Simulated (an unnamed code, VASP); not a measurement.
# TiO2 in two plane-wave programs

One calculation is typed for both programs; each brings its own data sets. How far apart do they land? The cell is taken from a series of runs on this material, whose earlier steps may have relaxed, scaled, displaced or heated it; both programs get it as it stands.

Program: the unnamed code. Level of theory: plane waves, with VASP 6.6.1 beside it; PBE. Results are calculated unless marked as measured.

## (1) Set-up

The cell holds 3 atoms: 1 Ti and 2 O. Its edges and angles: a = 2.989 Å, b = 2.989 Å, c = 28.308 Å, α = 90.0°, β = 90.0°, γ = 120.0°. Vacuum lies along c.

## (2) the unnamed code: zone-centre phonons, PBE

The unnamed code runs on its PAW soft_1 files.

Second derivatives magnify differences that forces hide, and they need a tight electronic threshold.

input.yaml reads:

```yaml
crystal:
  lattice:
    - [2.9892727574, 0.0, 0.0]
    - [-1.4946363787, 2.5887861468, 0.0]
    - [0.0, 0.0, 28.308]
  atoms:
    - { symbol: Ti, position: [0.0, 0.0, 0.3532570298] }
    - { symbol: O, position: [0.3333333333, 0.6666666667, 0.3873464766] }
    - { symbol: O, position: [0.6666666667, 0.3333333333, 0.319167583] }
  periodic: [true, true, false]
kpoints:
  mp_grid: { grid: [9, 9, 1] }
hamiltonian:
  xc: pbe
  pseudopotentials: { kind: paw, paw: { folder: soft_1 } }
scf:
  occupations: { method: fixed }
output:
  eigenvalues: true
phonons:
  method: dfpt
```

Started as:

```
> dft run input.yaml --threads 4 --pin off --max-ram 16384MiB --backend cpu --events-out ev --progress --plain --runs-dir out
```

Numbers of over 12 decimals in the logs are rounded to 6 here.

What it wrote:

```text
Warning: crystal.symmetry: narrowed to the stabiliser of the run's FFT grids — unitary ops 12 → 6. A phonons.method: dfpt run fills in the rows of the dynamical matrix that it does not solve by its symmetry operations, which is exact only for operations that map its FFT grids onto themselves: filled in by any other, the frequencies could depend on the order in which like atoms are typed, or, by more than the grids' own error, on where the crystal sits among the grids' points. Excluded: 6 operations. The run can therefore solve more perturbations, solve them on more k-points, or both, and cost more. [rest of the remark cut]
Engine: dft, aarch64-unknown-linux-gnu
Pseudopotentials: kind: paw
Pseudopotential: Ti, paw, valence charge 12, recommended cutoff 420 eV (normal), soft_1/Ti.paw
Pseudopotential: O, paw, valence charge 6, recommended cutoff 420 eV (normal), soft_1/O.paw
Functional definition: PBE
  parameter kappa = 0.804
  parameter beta = 0.066725
  exchange = pbe_x(kappa = kappa, mu = beta*pi^2/3)
  correlation = pbe_c(beta = beta)
Crystal: 3 atoms, lattice volume = 219.064 Å³
Basis set: ecut = 420 eV, 4187 PW (Γ), exchange–correlation on 40×40×384 points (8 copies of the dense FFT grid, shifted against one another)
Bands: 16, of which v1, the nominal top of the filled ones, is band 12 counted from 1 (11 counted from 0)
Symmetry: 12 space group operations
k-points: 25 of 81 (irreducible under 2 space group operations, time reversal used)
Non-local potential: Ti, projectors of the file, l = 0: 3, l = 1: 2, l = 2: 3, l = 3: 1
Non-local potential: O, projectors of the file, l = 0: 2, l = 1: 2, l = 2: 1
PAW form: soft (Blöchl's): semilocal exchange-correlation on the pseudo side does not see the compensation charge
PAW one-centre angular grid: Ti, 590 points (default); XC on 64 Gauss nodes
PAW one-centre angular grid: O, 110 points (default); XC on 64 Gauss nodes
Initial density: superposition of atomic densities (neutral atoms: chi_scale 0, normalization atom)
Initial wavefunctions: pseudopotential atomic-orbital guess
Functional: x = pbe(κ = 0.804, μ = 0.219515), c = pbe(β = 0.066725)
SCF iter   1: F=—  HF=-3642.856978 eV  |F-HF|=—  |Δ(HF+E_count)|=         —  Δρ=9.01e-2  dr2=1.87e1  ethr=3.10e-3  ⟨swp⟩=6.5  Hψ=2358  notcnv=0  defer=48
preconditioner: auto → none  [insulator: Δε(μ)=6.541 eV  Ē_g=13.264 eV  n_scr=16 (ndim 8)  ℏωp=10.0 eV  f_vac=0.799  ε∞_Penn≈1.6]
SCF iter   2: F=—  HF=-3646.411885 eV  |F-HF|=—  |Δ(HF+E_count)|=    3.55e0  Δρ=2.15e-1  dr2=1.17e2  ethr=3.10e-3  ⟨swp⟩=5.8  Hψ=1697  notcnv=0  defer=44  recentre
SCF iter   3: F=—  HF=-3639.811564 eV  |F-HF|=—  |Δ(HF+E_count)|=    6.60e0  Δρ=5.08e-2  dr2=6.73e0  ethr=3.10e-3  ⟨swp⟩=5.0  Hψ=1531  notcnv=0  defer=46
SCF iter   4: F=—  HF=-3638.528807 eV  |F-HF|=—  |Δ(HF+E_count)|=    1.28e0  Δρ=1.92e-2  dr2=9.69e-1  ethr=3.10e-3  ⟨swp⟩=3.5  Hψ=1184  notcnv=0  defer=38
SCF iter   5: F=—  HF=-3638.458209 eV  |F-HF|=—  |Δ(HF+E_count)|=   7.06e-2  Δρ=1.61e-2  dr2=7.15e-1  ethr=3.10e-3  ⟨swp⟩=3.5  Hψ=931  notcnv=0  defer=39
SCF iter   6: F=—  HF=-3638.391411 eV  |F-HF|=—  |Δ(HF+E_count)|=   6.68e-2  Δρ=1.17e-2  dr2=3.83e-1  ethr=2.98e-3  ⟨swp⟩=2.8  Hψ=831  notcnv=0  defer=35
SCF iter   7: F=—  HF=-3638.339959 eV  |F-HF|=—  |Δ(HF+E_count)|=   5.15e-2  Δρ=6.74e-3  dr2=1.27e-1  ethr=1.60e-3  ⟨swp⟩=2.2  Hψ=555  notcnv=0  defer=32
SCF iter   8: F=—  HF=-3638.325665 eV  |F-HF|=—  |Δ(HF+E_count)|=   1.43e-2  Δρ=7.18e-4  dr2=4.29e-4  ethr=5.28e-4  ⟨swp⟩=2.4  Hψ=768  notcnv=0  defer=31
SCF iter   9: F=—  HF=-3638.326583 eV  |F-HF|=—  |Δ(HF+E_count)|=   9.19e-4  Δρ=1.34e-3  dr2=5.31e-3  ethr=1.79e-6  ⟨swp⟩=3.8  Hψ=1020  notcnv=0  defer=49
SCF iter  10: F=—  HF=-3638.325750 eV  |F-HF|=—  |Δ(HF+E_count)|=   8.33e-4  Δρ=5.22e-4  dr2=5.78e-4  ethr=1.79e-6  ⟨swp⟩=3.2  Hψ=829  notcnv=0  defer=49
SCF iter  11: F=—  HF=-3638.325617 eV  |F-HF|=—  |Δ(HF+E_count)|=   1.33e-4  Δρ=1.36e-4  dr2=3.94e-5  ethr=1.79e-6  ⟨swp⟩=3.3  Hψ=795  notcnv=0  defer=49
SCF iter  12: F=—  HF=-3638.325616 eV  |F-HF|=—  |Δ(HF+E_count)|=   1.08e-6  Δρ=3.83e-6  dr2=6.14e-8  ethr=1.64e-7  ⟨swp⟩=3.2  Hψ=744  notcnv=0  defer=49
SCF iter  13: F=—  HF=-3638.325688 eV  |F-HF|=—  |Δ(HF+E_count)|=   7.17e-5  Δρ=9.12e-7  dr2=1.67e-9  ethr=2.56e-10  ⟨swp⟩=4.4  Hψ=1026  notcnv=0  defer=44
SCF iter  14: F=—  HF=-3638.325688 eV  |F-HF|=—  |Δ(HF+E_count)|=   5.46e-9  Δρ=7.26e-7  dr2=1.08e-9  ethr=6.98e-12  ⟨swp⟩=3.0  Hψ=833  notcnv=0  defer=44
SCF iter  15: F=-3638.325688 eV  HF=-3638.325688 eV  |F-HF|=6.28e-11  |Δ(HF+E_count)|=  3.01e-10  Δρ=1.78e-7  dr2=8.18e-11  ethr=1.00e-12  ⟨swp⟩=15.6  Hψ=4536  notcnv=0
SCF 1 converged in 15 iterations: F = -3638.325688 eV  dr2 = 8.18e-11
  greatest PAW one-centre occupation: 0.999 electrons in one spin orbital (limit 2), on the Ti atom at site 0 (counted from 0), in its partial waves of l = 0
DFPT response loops at Γ: preconditioner auto → none (the input reference at scf.mixing.eps_inf says where Resta's filter doesn't serve); β = 0.50; Broyden in place of MSR1
SCF converged after 15 iterations
Free energy (F): -3638.325688 eV
Harris-Foulkes:  -3638.325688 eV  (|F-HF|=6.28e-11)
Internal energy: -3638.325688 eV  (E = F + TS)
E sigma→0 (E₀):  -3638.325688 eV
Fermi energy:    -8.332377 eV
--- Per-component energies (eV) ---
  E_band       = -597.995624
  E_kinetic    = 614.899631
  E_local      = -42841.985041  (includes V_loc(G=0)·N_el)
  E_nonlocal   = 161.426770
  E_hartree    = 21026.231705
  E_xc         = -260.032507
  E_vxc        = -329.033588  (∫ρ·V_xc dr)
  E_paw        = -1364.568911  (= ΣΔE_a)
  E_vpaw       = -255.768957  (= ΣTr[D̂ρ^β])
  E_aug_tail   = 0.001501  (compensation charges beyond the density's cutoff)
  E_ewald      = 19025.701164
  E_smearing   = -0.000000  (= −TS)
  E_closure    = -0.000000  (closes the sum)
  Σ components = -3638.325688   (vs F -3638.325688, Δ=0.00e0)
--- Band table (eV; the first three rows and the last of 25) ---
  k-point 0: bands = [... 8 lower, -11.9103, -8.9307, -8.4668, -8.4668, -5.5803, -5.5803, -3.8749, -1.3987]
  k-point 1: bands = [... 8 lower, -11.7564, -9.0794, -8.7253, -8.6679, -5.4225, -5.3032, -3.9245, -1.7971]
  k-point 2: bands = [... 8 lower, -11.3514, -10.1358, -9.1887, -8.3472, -5.2220, -4.8248, -4.0960, -2.3110]
  k-point 24: bands = [... 8 lower, -10.8327, -10.0789, -10.0419, -8.5993, -4.9460, -4.4986, -4.4735, -2.0571]
--- Phonons (Γ-DFPT): 6 representative perturbations + reference, on 25 of 81 k-points (Σ response iterations 29) ---
  ASR residual: 2.864e-4 → 0.000e0 eV/Å²; symmetrization residual: 8.577e-6 eV/Å²
  The last average, over the group as it would stand without the narrowing to the FFT grids, took up to 1.266e-6 eV/Å² of the zone centre's force constants
  ASR residual per site (eV/Å²): 2.86e-4 7.65e-5 7.20e-5
  Γ frequencies (cm⁻¹): 0.00 0.00 0.00 110.91 110.91 480.44 480.44 577.28 617.58
  non-analytic LO–TO correction: not included (Born effective charges unavailable; polar crystals: no LO–TO splitting at Γ)
```

It took 17 s on 4 threads of Arm Neoverse V1, shared host; peak memory 0.71 GiB.

Reading the cycles: dr2 is the Hartree energy of the density residual (eV), the measure of convergence; HF is the Harris–Foulkes estimate of the energy, which meets the free energy F at convergence.

(Continued in part 2 of 2.)

[Lines on the potential files, build, host, timing and source positions are cut from VASP's logs without a mark.]

[Logs are printed without paths, hosts, clocks, repeated set-up lines and the standing remarks that a program may print on its own settings, such as how far it seeks lower states.]

[Hosts, paths, dates, database ids (printed as entryN), source tags and the programs' standing remarks are cut or masked in the printed files.]

[VASP runs that did not converge can be left out without a line of their own.]
